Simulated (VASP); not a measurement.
A run of VASP 6.6.1 is set up as follows.

File INCAR:

```
PREC     = Accurate       # precision mode
ENCUT    = 600            # plane-wave cutoff, eV
EDIFF    = 1E-7           # SCF threshold, eV
ISMEAR   = -1             # smearing method
SIGMA    = 0.02           # smearing width, eV
LREAL    = F              # projectors in reciprocal space
LASPH    = T              # aspherical terms in the spheres
NELM     = 100            # most SCF steps
ALGO     = Normal         # electronic algorithm
ISIF     = 3              # what is computed and relaxed
LWAVE    = F              # write WAVECAR
LCHARG   = F              # write CHGCAR
LDIPOL   = T            
IDIPOL   = 3            
DIPOL    = 0.5 0.5 0.500
GGA      = PE             # functional
IBRION   = 2              # ionic algorithm
NSW      = 80             # ionic steps
EDIFFG   = -0.005         # ionic threshold
```

KPOINTS

```
regular mesh
0
Gamma
  4 6 1
```

POSCAR

```
Sb
1.0
    5.6938709000      0.0000000000      0.0000000000
    0.0000000000      4.1106970400      0.0000000000
    0.0000000000      0.0000000000     19.0000000000
Sb
4
Direct
    0.0900000000      0.0000000000      0.5687065295
    0.4100000000      0.5000000000      0.5687065295
    0.5900000000      0.5000000000      0.4312934705
    0.9100000000      0.0000000000      0.4312934705
```

Potentials or basis: VASP PAW PBE potentials, release 64 (Sb).

Run with:

```console
$ cat potpaw_PBE.64/Sb/POTCAR > POTCAR
$ mpirun -np 1 vasp_std > vasp.out
```

(1) Predict the band gap on the k mesh.

(2) What does it give for the relaxed cell?

(3) What does it give for the space group after relaxing (to 0.05 Å)?

Results:

(1) 0.52 eV, direct.

(2) a = 4.753 Å, b = 4.406 Å, c = 19.911 Å, α = 90.00°, β = 90.00°, γ = 90.00°.

(3) Pmna (No. 53).

Caveat: spin-orbit coupling is left out, which moves the levels of the heavy elements.

Run time: the PBE cell relaxation behind this (4 atoms in its input) needed 23 min on one MPI rank of Intel Xeon 6975P-C (Granite Rapids). The host was shared with other jobs.

Refining the calculation:

There is a fault in the input of the VASP run above. ISIF = 3 relaxes the whole cell, including the vector across the vacuum. That length has no physical value to relax to, so the relaxed volume means nothing, and if the vacuum shrinks the periodic images begin to interact. Only the in-plane vectors should relax.

The run was repeated with this line in the INCAR, and nothing else changed:

```
LATTICE_CONSTRAINTS = .TRUE. .TRUE. .FALSE.
```

|  | first run | second run |
| --- | --- | --- |
| length of the vector across the vacuum (Å) | 19.911 | 19.000 |
| relaxed length of the first cell vector (Å) | 4.753 | 4.751 |
| relaxed length of the second cell vector (Å) | 4.406 | 4.405 |
| gap on the k mesh (eV) | 0.52 | 0.52 |

The first run's third vector and volume are artefacts of the relaxation. The in-plane vectors agree to 0.002 Å, so those stand.

Both runs used VASP 6.6.1, the later one in a build with local bug fixes that don't change this comparison. The second took 39 min on one core of an Intel Xeon 6975P-C, on a shared host.
